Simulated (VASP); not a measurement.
Write the native input for VASP 6.6.1 that does the following.

```
Task                            : G0W0 quasiparticle levels
Functional                      : LDA
Potentials or basis             : VASP PAW LDA potentials, release 64 (Pb_d_GW, Se_GW)
Cutoff                          : 500 eV
k mesh                          : 2 × 2 × 2
Occupations                     : gaussian, width 0.01 eV
Spin                            : no spin polarisation
Dipole correction               : no
GW scheme                       : G0W0
GW iterations                   : 1
Cutoff of the response function : 60
Frequency points                : 48
Empty bands                     : 46
Further INCAR settings          : ALGO = EVGW0; EDIFF = 1e-08; NBANDS = 57
```

PbSe:

```
CELL_PARAMETERS angstrom
0.00000 3.42320 3.42320
3.42320 0.00000 3.42320
3.42320 3.42320 0.00000
ATOMIC_POSITIONS crystal
Pb 0.00000 0.00000 0.00000
Se 0.25000 0.25000 0.25000
```

One way to write it, as run:

POSCAR

```
PbSe
1.0
    0.0000000000      3.4232041400      3.4232041400
    3.4232041400      0.0000000000      3.4232041400
    3.4232041400      3.4232041400      0.0000000000
Pb Se
1 1
Direct
    0.0000000000      0.0000000000      0.0000000000
    0.2500000000      0.2500000000      0.2500000000
```

INCAR.step1

```
SYSTEM = PbSe
PREC = Accurate
ENCUT = 500
EDIFF = 1E-8
ISMEAR = 0
SIGMA = 0.01
LREAL = .False.
LASPH = .True.
NELM = 100
ALGO = Normal
LWAVE = .True.
LCHARG = .False.
GGA = CA
```

INCAR.step2

```
SYSTEM = PbSe
PREC = Accurate
ENCUT = 500
EDIFF = 1E-8
ISMEAR = 0
SIGMA = 0.01
LREAL = .False.
LASPH = .True.
NELM = 1
ALGO = Exact
LWAVE = .True.
LCHARG = .False.
GGA = CA
NBANDS = 57
LOPTICS = .True.
ISTART = 1
```

INCAR.step3

```
SYSTEM = PbSe
PREC = Accurate
ENCUT = 500
EDIFF = 1E-8
ISMEAR = 0
SIGMA = 0.01
LREAL = .False.
LASPH = .True.
ALGO = EVGW0
LWAVE = .False.
LCHARG = .False.
GGA = CA
NELMGW = 1
NBANDS = 57
ENCUTGW = 60.0
NOMEGA = 48
PRECFOCK = Fast
ISTART = 1
NBANDSGW = 19
```

KPOINTS

```
Automatic mesh
0
Gamma
  2 2 2
  0 0 0
```

Potentials or basis: VASP PAW LDA potentials, release 64 (Pb_d_GW, Se_GW).

The run is started by

```sh
$ cat potpaw_LDA.64/Pb_d_GW/POTCAR potpaw_LDA.64/Se_GW/POTCAR > POTCAR
$ cp INCAR.step1 INCAR
$ mpirun -np 1 vasp_std > vasp.out
$ cp INCAR.step2 INCAR
$ mpirun -np 1 vasp_std > vasp.out
$ cp INCAR.step3 INCAR
$ mpirun -np 1 vasp_std > vasp.out
```

Results of the run:

The quasiparticle gap is 2.52 eV, the least direct quasiparticle gap is 2.52 eV and the band gap of the starting levels on the mesh is 1.01 eV. The least direct gap of the starting levels on the mesh is 1.01 eV.

Caveat: the k points lie up to 0.79 Å⁻¹ apart; screening cutoff and mesh are small and nothing is extrapolated, so the quasiparticle values aren't converged; spin-orbit coupling is left out, which moves the levels of the heavy elements.

It took 34 s on 1 thread of Intel(R) Xeon(R) 6975P-C (Granite Rapids), with other jobs on the host, peak memory 0.63 GiB.

Refining the calculation:

There is a warning in the output of the VASP run above:

```
Automatic setting of frequency mesh for GW failed. Frequency mesh
properly not suitable for determining QP energies. Consider
increasing number of kpoints.
```

The frequency grid, with NOMEGA = 48 and OMEGAMAX left to VASP, is too coarse for a Kohn–Sham gap of 1.01 eV. The warning speaks of k-points, but it appears when OMEGAMAX/NOMEGA is more than about half the Kohn–Sham gap, and a denser frequency grid ends it on the same k mesh.

The run was repeated with these lines in the INCAR, all else as before:

```
NOMEGA = 96
OMEGAMAX = 30
```

The warning no longer appears. A third run, with NOMEGA = 192, tests whether that is enough.

|  | first run | second run | third run |
| --- | --- | --- | --- |
| quasiparticle gap (eV) | 2.52 | 1.60 | 1.59 |

The coarse grid made the gap 0.92 eV wider than the second run's. Refining further moves it by only 0.01 eV, so about 1.59 eV is the value to keep from these settings. The k mesh, the bands and the response cutoff are unchanged, so this says nothing about their convergence.

All runs used VASP 6.6.1, the later ones in a build with local bug fixes that don't change this comparison. The second took 58 s on one core of an Intel Xeon 6975P-C, on a shared host.
